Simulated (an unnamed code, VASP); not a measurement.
## Two plane-wave programs on MgO

```xyz
2
Lattice="2.9380 0.0000 0.0000 -1.4690 2.5444 0.0000 0.0000 0.0000 2.7199" Properties=species:S:1:pos:R:3 pbc="T T T"
Mg    0.0000    0.0000    0.0000
O     0.0000    1.6963    1.3599
```

Change from the starting cell: strain +0.000 along x and y, +0.015 along z, atoms carried along.

Alike in both runs: task single point; functional LDA; k mesh 9 × 9 × 8; occupations gaussian, width 0.05 eV; no spin polarisation.

```csv
,VASP,unnamed code
version,VASP 6.6.1,unnamed code
potentials or method,"VASP PAW LDA potentials, release 64 (Mg_sv, O), cutoff 600 eV","scalar-relativistic, plane waves, PAW"
valence electrons in the cell,16,16
```

```csv
,VASP,unnamed code,unnamed code less VASP
gap on the k mesh at the Fermi level (eV),2.87,2.85,-0.024
least direct gap on the mesh (eV),3.34,3.32,-0.025
```

LDA's correlation is that of Perdew and Zunger in VASP and of Perdew and Wang (1992) in the unnamed code.

Noted on VASP's run: the cutoff is short for stress, so the pressure is rough.

Checking the settings:

There is a fault in the input of the VASP run above. ENCUT = 600 eV leaves little margin over the default cutoff (ENMAX) of the Mg_sv potential. An incomplete basis shows most in the stress, where it acts as a false pressure (Pulay stress), and so also in a relaxed cell. The usual choice for stresses is about 1.3 times the largest ENMAX.

So the calculation was run again with this line in the INCAR, all else as before:

```
ENCUT = 650
```

|  | first run | second run |
| --- | --- | --- |
| pressure (GPa) | -11.33 | -11.65 |
| gap on the k mesh (eV) | 2.87 | 2.87 |

With the change the pressure falls by 0.32 GPa. As far as this setting goes, the second run's values are the better ones. The other settings and the input cell are as before, and weren't tested.

Both runs used VASP 6.6.1, the later one in a build with local bug fixes that don't change this comparison.

The VASP run was started with:

```sh
cat potpaw_LDA.64/Mg_sv/POTCAR potpaw_LDA.64/O/POTCAR > POTCAR
mpirun -np 1 vasp_std > vasp.out
```
